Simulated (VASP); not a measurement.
The system is Ru.

```
CELL_PARAMETERS angstrom
2.69000 0.00000 0.00000
-1.34500 2.32961 0.00000
0.00000 0.00000 4.25000
ATOMIC_POSITIONS crystal
Ru 0.33333 0.66667 0.25000
Ru 0.66667 0.33333 0.75000
```

* Program: VASP 6.6.1
* Task: relaxation of cell and atoms
* Functional: PBE
* Potentials or basis: VASP PAW PBE potentials, recommended
* Cutoff: 230 eV
* k mesh: 18 × 18 × 10
* Occupations: methfessel-paxton, width 0.1 eV
* Spin: no spin polarisation

At the start: pressure -11.9 GPa; volume 13.32 Å³/atom.

Question: Where does the relaxation end?

Answer: After 9 steps the energy has fallen by 10.6 meV/atom and the volume is 13.03 Å³/atom (-2.1 %); space group P6_3/mmc (No. 194).

Step by step:
| step | energy change (eV) | largest force (eV/Å) | pressure (GPa) | volume (Å³) |
| --- | --- | --- | --- | --- |
| 1 | 0.0000 | 0.0000 | -11.87 | 26.63 |
| 2 | 0.6976 | 0.0000 | 81.00 | 23.01 |
| 3 | -0.0211 | 0.0000 | -0.61 | 26.10 |
| 4 | -0.0212 | 0.0000 | -0.01 | 26.07 |
| 5 | -0.0212 | 0.0000 | 0.23 | 26.06 |
| 6 | -0.0209 | 0.0000 | -1.12 | 26.12 |
| 7 | -0.0212 | 0.0000 | -0.20 | 26.08 |
| 8 | -0.0212 | 0.0000 | 0.51 | 26.04 |
| 9 | -0.0212 | 0.0000 | 0.01 | 26.07 |

Final structure:
```xyz
2
Lattice="2.6693 0.0000 0.0000 -1.3346 2.3117 0.0000 0.0000 0.0000 4.2245" Properties=species:S:1:pos:R:3 pbc="T T T"
Ru    0.0000    1.5411    1.0561
Ru    1.3346    0.7706    3.1684
```

The PBE cell relaxation behind this (2 atoms in its input) took 1.8 min of wall time on one MPI rank of Intel Xeon Platinum 8488C (Sapphire Rapids). Launch command: `mpirun -np 1 vasp_std > vasp.out`. The host was shared, so the time is rough.

A closer look at the VASP input:

A setting needs another look in the VASP run above. ENCUT = 230 eV lies below the default cutoff (ENMAX) of the Ru_pv potential. An incomplete basis shows most in the stress, where it acts as a false pressure (Pulay stress), and so also in a relaxed cell. The usual choice for stresses is about 1.3 times the largest ENMAX.

The run was repeated with this line in the INCAR, and nothing else changed:

```
ENCUT = 320
```

|  | first run | second run |
| --- | --- | --- |
| relaxed volume per atom (Å³) | 13.03 | 13.70 |
| relaxed length of the first cell vector (Å) | 2.669 | 2.715 |
| relaxed length of the third cell vector (Å) | 4.225 | 4.292 |

With the change the relaxed volume per atom grows by 0.67 Å³ (5.1 %). As far as this setting goes, the second run's values are the better ones. The other settings and the input cell are as before, and weren't tested.

Both runs used VASP 6.6.1, the later one in a build with local bug fixes that don't change this comparison. The second took 137 s on one core of an Intel Xeon Platinum 8375C, on a shared host.
